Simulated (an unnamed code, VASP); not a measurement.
## Cross-check of ZrSe2 between VASP and the unnamed code

Aim: how closely do two programs agree when they are given the same cell, functional and k mesh? The cell is taken from a series of runs on this material, whose earlier steps may have relaxed, scaled, displaced or heated it; both programs get it as it stands.

Program: the unnamed code. Level of theory: plane waves, with VASP 6.6.1 beside it; PBE. Results are calculated unless marked as measured.

### Step 1. Starting point

The cell holds 3 atoms: 1 Zr and 2 Se. Cell: a = 3.685 Å, b = 3.685 Å, c = 29.927 Å, α = 90.0°, β = 90.0°, γ = 120.0°. Vacuum lies along c.

### Step 2. The unnamed code: zone-centre phonons, PBE

The unnamed code runs on its PAW soft_1 files.

Second derivatives magnify differences that forces hide, and they need a tight electronic threshold.

Input file input.yaml:

```yaml
crystal:
  lattice:
    - [3.6849252334, 0.0, 0.0]
    - [-1.8424626167, 3.1912388632, 0.0]
    - [0.0, 0.0, 29.9272]
  atoms:
    - { symbol: Zr, position: [0.0, 0.0, 0.3341441899] }
    - { symbol: Se, position: [0.3333333333, 0.6666666667, 0.3887018968] }
    - { symbol: Se, position: [0.6666666667, 0.3333333333, 0.279586483] }
  periodic: [true, true, false]
kpoints:
  mp_grid: { grid: [12, 12, 1] }
hamiltonian:
  xc: pbe
  pseudopotentials: { kind: paw, paw: { folder: soft_1 } }
scf:
  occupations: { method: gaussian, width: 0.02 }
output:
  eigenvalues: true
phonons:
  method: dfpt
```

Started as:

```console
$ dft run input.yaml --threads 4 --pin off --max-ram 16384MiB --backend cpu --events-out ev --progress --plain --runs-dir out
```

Numbers of over 12 decimals in the logs are rounded to 6 here.

Output:

```text
Warning: crystal.symmetry: narrowed to the stabiliser of the run's FFT grids — unitary ops 12 → 6. A phonons.method: dfpt run fills in the rows of the dynamical matrix that it does not solve by its symmetry operations, which is exact only for operations that map its FFT grids onto themselves: filled in by any other, the frequencies could depend on the order in which like atoms are typed, or, by more than the grids' own error, on where the crystal sits among the grids' points. Excluded: 6 operations. The run can therefore solve more perturbations, solve them on more k-points, or both, and cost more. [rest of the remark cut]
Engine: dft, x86_64-unknown-linux-gnu
Pseudopotentials: kind: paw
Pseudopotential: Zr, paw, valence charge 12, recommended cutoff 420 eV (normal), soft_1/Zr.paw
Pseudopotential: Se, paw, valence charge 16, recommended cutoff 420 eV (normal), soft_1/Se.paw
Functional definition: PBE
  parameter kappa = 0.804
  parameter beta = 0.066725
  exchange = pbe_x(kappa = kappa, mu = beta*pi^2/3)
  correlation = pbe_c(beta = beta)
Crystal: 3 atoms, lattice volume = 351.928 Å³
Basis set: ecut = 420 eV, 6905 PW (Γ), exchange–correlation on 50×50×432 points (8 copies of the dense FFT grid, shifted against one another)
Bands: 27, of which v1, the nominal top of the filled ones, is band 22 counted from 1 (21 counted from 0)
Symmetry: 12 space group operations
k-points: 43 of 144 (irreducible under 2 space group operations, time reversal used)
Non-local potential: Zr, projectors of the file, l = 0: 3, l = 1: 2, l = 2: 2, l = 3: 1
Non-local potential: Se, projectors of the file, l = 0: 2, l = 1: 2, l = 2: 3, l = 3: 1
PAW form: soft (Blöchl's): semilocal exchange-correlation on the pseudo side does not see the compensation charge
PAW one-centre angular grid: Zr, 590 points (default); XC on 64 Gauss nodes
PAW one-centre angular grid: Se, 590 points (default); XC on 64 Gauss nodes
Initial density: superposition of atomic densities (neutral atoms: chi_scale 0, normalization atom)
Initial wavefunctions: pseudopotential atomic-orbital guess
Functional: x = pbe(κ = 0.804, μ = 0.219515), c = pbe(β = 0.066725)
SCF iter   1: F=—  HF=-15126.506102 eV  |F-HF|=—  |Δ(HF+E_count)|=         —  Δρ=1.71e-2  dr2=1.57e0  ethr=3.10e-3  ⟨swp⟩=14.3  Hψ=7823  notcnv=0
preconditioner: auto → Resta (q_TF=auto, 1.929 Å⁻¹)  ε∞=1.9  [insulator: Δε(μ)=0.623 eV  Ē_g=8.412 eV  σ=0.020 eV  W_gap=1.00  n_scr=18 (ndim 8)  ℏωp=7.9 eV  f_vac=0.760  D(μ)=0.00/eV (n_scr^D=0)  ε∞_Penn≈1.9  vacuum switching on, ρ_ref=5.1e-3 e/Å³]
SCF iter   2: F=—  HF=-15126.079667 eV  |F-HF|=—  |Δ(HF+E_count)|=   4.26e-1  Δρ=7.06e-3  dr2=2.55e-1  ethr=3.10e-3  ⟨swp⟩=4.3  Hψ=2547  notcnv=0  defer=43
preconditioner: auto → LDOS  [insulator: Δε(μ)=0.037 eV  Ē_g=7.892 eV  σ=0.020 eV  W_gap=0.81  n_scr=18 (ndim 8)  ℏωp=7.9 eV  f_vac=0.761  D(μ)=0.80/eV (n_scr^D=6)  ε∞_Penn≈2.0  β→1.0]
SCF iter   3: F=—  HF=-15126.098181 eV  |F-HF|=—  |Δ(HF+E_count)|=   1.85e-2  Δρ=4.06e-3  dr2=2.91e-1  ethr=5.80e-4  ⟨swp⟩=4.7  Hψ=2750  notcnv=0  defer=43
SCF iter   4: F=—  HF=-15126.051914 eV  |F-HF|=—  |Δ(HF+E_count)|=   4.63e-2  Δρ=1.36e-3  dr2=2.05e-2  ethr=5.80e-4  ⟨swp⟩=3.5  Hψ=2011  notcnv=0  defer=43
SCF iter   5: F=—  HF=-15126.048673 eV  |F-HF|=—  |Δ(HF+E_count)|=   3.24e-3  Δρ=2.37e-4  dr2=1.28e-4  ethr=4.67e-5  ⟨swp⟩=3.2  Hψ=2135  notcnv=0  defer=41
SCF iter   6: F=—  HF=-15126.048655 eV  |F-HF|=—  |Δ(HF+E_count)|=   1.83e-5  Δρ=6.84e-5  dr2=2.04e-5  ethr=2.91e-7  ⟨swp⟩=3.7  Hψ=2511  notcnv=0  defer=41
SCF iter   7: F=—  HF=-15126.048661 eV  |F-HF|=—  |Δ(HF+E_count)|=   5.53e-6  Δρ=7.64e-6  dr2=2.44e-7  ethr=4.64e-8  ⟨swp⟩=3.3  Hψ=2047  notcnv=0  defer=41
SCF iter   8: F=—  HF=-15126.048731 eV  |F-HF|=—  |Δ(HF+E_count)|=   7.08e-5  Δρ=2.19e-6  dr2=8.20e-9  ethr=5.54e-10  ⟨swp⟩=3.2  Hψ=2302  notcnv=0  defer=41
SCF iter   9: F=—  HF=-15126.048731 eV  |F-HF|=—  |Δ(HF+E_count)|=   2.18e-8  Δρ=5.66e-7  dr2=1.10e-9  ethr=1.86e-11  ⟨swp⟩=3.2  Hψ=2467  notcnv=0  defer=41
SCF iter  10: F=—  HF=-15126.048731 eV  |F-HF|=—  |Δ(HF+E_count)|=  9.31e-10  Δρ=1.07e-7  dr2=1.49e-11  ethr=2.51e-12  ⟨swp⟩=3.0  Hψ=2225  notcnv=0  defer=41
SCF iter  11: F=-15126.048731 eV  HF=-15126.048731 eV  |F-HF|=1.40e-10  |Δ(HF+E_count)|=  1.36e-10  Δρ=3.06e-8  dr2=3.48e-12  ethr=1.00e-12  ⟨swp⟩=20.2  Hψ=8321  notcnv=0
SCF 1 converged in 11 iterations: F = -15126.048731 eV  dr2 = 3.48e-12
  greatest PAW one-centre occupation: 1.000 electrons in one spin orbital (limit 2), on the Se atom at site 2 (counted from 0), in its partial waves of l = 2
DFPT response loops at Γ: preconditioner auto → none (partly filled bands, converged f_vac=0.768); β = 0.50; Broyden in place of MSR1
SCF converged after 11 iterations
Free energy (F): -15126.048731 eV
Harris-Foulkes:  -15126.048731 eV  (|F-HF|=1.40e-10)
Internal energy: -15126.048731 eV  (E = F + TS)
E sigma→0 (E₀):  -15126.048731 eV
Entropy (-TS):   -0.000000 eV (-0.000 meV/atom)
Fermi energy:    -5.262657 eV
--- Per-component energies (eV) ---
  E_band       = -1519.794924
  E_kinetic    = 538.255156
  E_local      = -92161.570038  (includes V_loc(G=0)·N_el)
  E_nonlocal   = -636.094471
  E_hartree    = 45787.201371
  E_xc         = -326.215174
  E_vxc        = -365.158716  (∫ρ·V_xc dr)
  E_paw        = -7223.331148  (= ΣΔE_a)
  E_vpaw       = -469.628908  (= ΣTr[D̂ρ^β])
  E_aug_tail   = -0.000777  (compensation charges beyond the density's cutoff)
  E_ewald      = 38895.706351
  E_smearing   = -0.000000  (= −TS)
  E_closure    = -0.000000  (closes the sum)
  Σ components = -15126.048731   (vs F -15126.048731, Δ=0.00e0)
--- Band table (eV; the first three rows and the last of 43) ---
  k-point 0: bands = [... 18 lower, -7.8019, -6.8483, -5.3154, -5.3154, -4.2742, -4.2742, -3.9669, -0.9752, ... 1 higher]
  k-point 1: bands = [... 18 lower, -7.7687, -6.6041, -5.9620, -5.6012, -4.2377, -3.9691, -3.7601, -1.4092, ... 1 higher]
  k-point 2: bands = [... 18 lower, -7.6985, -7.0730, -6.3559, -6.0325, -4.4266, -3.4901, -3.3895, -1.8346, ... 1 higher]
  k-point 42: bands = [... 18 lower, -8.1224, -7.9431, -7.8931, -7.0721, -3.7352, -3.4598, -2.3441, -1.5920, ... 1 higher]
--- Phonons (Γ-DFPT): 6 representative perturbations + reference, on 43 of 144 k-points (Σ response iterations 30) ---
  ASR residual: 8.805e-5 → 0.000e0 eV/Å²; symmetrization residual: 2.481e-5 eV/Å²
  The last average, over the group as it would stand without the narrowing to the FFT grids, took up to 1.832e-6 eV/Å² of the zone centre's force constants
  ASR residual per site (eV/Å²): 8.80e-5 1.03e-5 6.93e-6
  Γ frequencies (cm⁻¹): 0.00 0.00 0.00 90.12 90.12 139.39 139.39 191.87 265.38
  non-analytic LO–TO correction: not included (Born effective charges unavailable; polar crystals: no LO–TO splitting at Γ)
```

Wall time 36 s (4 threads of AMD EPYC 9R45 (Zen 5), shared host); peak memory 1.7 GiB.

In the SCF lines HF is the Harris–Foulkes energy and dr2 the Hartree energy of the density residual, in eV; the loop may stop once dr2 is under the threshold and the program's other checks hold. Hψ counts applications of the Hamiltonian.

[end of part 1 of 2]

[Lines on the potential files, build, host, timing and source positions are cut from VASP's logs without a mark.]

[Logs are printed without paths, hosts, clocks, repeated set-up lines and the standing remarks that a program may print on its own settings, such as how far it seeks lower states.]

[Hosts, paths, dates, database ids (printed as entryN), source tags and the programs' standing remarks are cut or masked in the printed files.]

[VASP runs that did not converge can be left out without a line of their own.]
